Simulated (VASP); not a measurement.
Crystal: ZnO.

```
Zn O
1.0
     0.00000    2.13377    2.13377
     2.13377    0.00000    2.13377
     2.13377    2.13377    0.00000
Zn O
1 1
Direct
  0.00000 0.00000 0.00000
  0.50000 0.50000 0.50000
```

Base run:

```yaml
Program: VASP 6.6.1
Functional: r2SCAN
Potentials_or_basis: VASP PAW PBE potentials, release 64 (Zn, O)
Cutoff: 520 eV
k_mesh: 8 × 8 × 8
Occupations: gaussian, width 0.01 eV
Spin: no spin polarisation
```

Its results: band gap on the k mesh 1.55 eV, indirect (least direct gap 2.98 eV); electronic dielectric tensor (diagonal) 4.68.

Q: The run is repeated on the same cell with these changes: functional from r2SCAN to PBE. What comes out?

A: Band gap on the k mesh 0.92 eV, indirect (least direct gap 2.32 eV); electronic dielectric tensor (diagonal) 5.40.

r2SCAN gives the wider gap, since meta-GGAs in the generalised Kohn-Sham scheme recover part of the derivative discontinuity.

A k mesh can miss the band edges.

Time and hardware: of two timed runs behind this (inputs of 2 atoms), the shorter took 38 s of wall time and the longer 13 min, on one MPI rank of Intel Xeon 6975P-C (Granite Rapids) or Intel Xeon Platinum 8488C (Sapphire Rapids). The hosts were shared with other jobs.

A second look at the settings:

The output of one of the VASP runs behind these results (ZnO, r2SCAN, 8×8×8 mesh) holds a warning:

```
One or more components of EFIELD_PEAD are too large for comfort. In
all probability, you are too near to the onset of Zener tunneling.
Possible SOLUTIONS:
) Choose a smaller electric field.
) Use a less dense grid of k-points.
```

The finite field is too strong for this gap and k mesh. Near the onset of Zener tunnelling the polarised state is no longer stable, and the response needn't be linear. A weaker field also needs a tight EDIFF, as the signal shrinks with it.

The run was repeated with this line in the INCAR, all else as before:

```
EFIELD_PEAD = 0.002 0.002 0.002
```

The warning no longer appears.

|  | first run | second run |
| --- | --- | --- |
| electronic dielectric constant, mean of the diagonal | 4.68 | 4.65 |
| largest Born charge in size, mean of the diagonal (e) | 2.35 | 2.45 |

With the change the largest Born charge rises by 0.10 e. The weaker field's signal is nearer the noise of the electronic convergence, so the difference is a guide to the uncertainty rather than a correction.

Both runs used VASP 6.6.1, the later one in a build with local bug fixes that don't change this comparison. The second took 7.2 min on one core of an Intel Xeon 6975P-C, on a shared host.

The runs were launched with:

```sh
cat potpaw_PBE.64/Zn/POTCAR potpaw_PBE.64/O/POTCAR > POTCAR
mpirun -np 1 vasp_std > vasp.out
```
